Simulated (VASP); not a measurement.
Set up this calculation in VASP 6.6.1, as the native input.

```
Task                   : relaxation of cell and atoms
Functional             : PBEsol
Potentials or basis    : VASP PAW PBE potentials, release 64 (Ce, Co, Br)
Cutoff                 : 600 eV
k mesh                 : 3 × 3 × 3
Occupations            : fermi-dirac, width 0.1 eV
Spin                   : no spin polarisation
Dipole correction      : no
Further INCAR settings : ALGO = Normal; EDIFF = 1e-07; IBRION = 2; EDIFFG = -0.01; NSW = 60; ISIF = 3
```

The structure of Ce3CoBr3 lies in POSCAR:

```
Ce3CoBr3
1.0
    5.9065330000      0.0000000000      0.0000000000
    0.0000000000      5.9065330000      0.0000000000
    0.0000000000      0.0000000000      5.9065330000
Ce Co Br
3 1 3
Direct
    0.5000000000      0.5000000000      0.0000000000
    0.0000000000      0.5000000000      0.5000000000
    0.5000000000      0.0000000000      0.5000000000
    0.5000000000      0.5000000000      0.5000000000
    0.5000000000      0.0000000000      0.0000000000
    0.0000000000      0.5000000000      0.0000000000
    0.0000000000      0.0000000000      0.5000000000
```

One way to write it, as run:

INCAR

```
SYSTEM = Ce3CoBr3
PREC = Accurate ; ENCUT = 600
EDIFF = 1E-7 ; ISMEAR = -1
SIGMA = 0.1 ; LREAL = .False.
LASPH = .True. ; NELM = 100
ALGO = Normal ; ISIF = 3
LWAVE = .False. ; LCHARG = .False.
GGA = PS ; IBRION = 2
NSW = 60 ; EDIFFG = -0.01
```

KPOINTS

```
Automatic mesh
0
Gamma
  3 3 3
  0 0 0
```

Potentials or basis: VASP PAW PBE potentials, release 64 (Ce, Co, Br).

The run is started by

```bash
$ cat potpaw_PBE.64/Ce/POTCAR potpaw_PBE.64/Co/POTCAR potpaw_PBE.64/Br/POTCAR > POTCAR
$ mpirun -np 1 vasp_std > vasp.out
```

Results of the run:

```
Relaxed volume                        : 27.42 Å³/atom
Relaxed cell                          : a = 5.768 Å, b = 5.768 Å, c = 5.768 Å, α = 90.00°, β = 90.00°, γ = 90.00°
Space group after relaxing (to 0.1 Å) : Pm-3m (No. 221)
Energy gained by relaxing             : 22.7 meV/atom
Ionic steps                           : 3
Pressure after relaxing               : 0.0 GPa
Band gap on the k mesh                : zero (bands 33 and 34 overlap by 0.08 eV)
```

Caveat: the highest band isn't always empty, so the run may have too few bands; the PAW data sets were made with another functional, which shifts forces and pressure a little; spin-orbit coupling is left out, which moves the levels of the heavy elements; the run has no spin polarisation; semilocal functionals describe open f shells poorly, which spoils levels, moments and volumes.

Wall time 9.7 min on 1 thread of Intel(R) Xeon(R) Platinum 8488C (Sapphire Rapids), with other jobs on the host, peak memory 0.38 GiB.

Refining the calculation:

There is a warning in the output of the VASP run above:

```
Your highest band is occupied at some k-points! Unless you are
performing a calculation for an insulator or semiconductor, without
unoccupied bands, you have included TOO FEW BANDS!! Please increase
the parameter NBANDS in file INCAR to ensure that the highest band
is unoccupied at all k-points. It is always recommended to include
a few unoccupied bands to accelerate the convergence of
molecular-dynamics runs (even for insulators or semiconductors),
since the presence of unoccupied bands improves wavefunction
prediction and helps to suppress 'band-crossings'.
```

With 39 bands the highest one wasn't always empty. A run without an empty band can't tell whether further states should be occupied, and if they should, its results are off.

The run was repeated with this line in the INCAR, all else as before:

```
NBANDS = 55
```

The warning no longer appears.

|  | first run | second run |
| --- | --- | --- |
| energy per atom, σ → 0 (eV) | -5.6133 | -5.6103 |
| relaxed volume per atom (Å³) | 27.42 | 27.49 |
| relaxed length of the first cell vector (Å) | 5.768 | 5.773 |

With the change the energy per atom rises by 0.0030 eV. As far as this setting goes, the second run's values are the better ones. The other settings and the input cell are as before, and weren't tested.

Both runs used VASP 6.6.1, the later one in a build with local bug fixes that don't change this comparison. The second took 272 s on one core of an Intel Xeon 6975P-C, on a shared host.
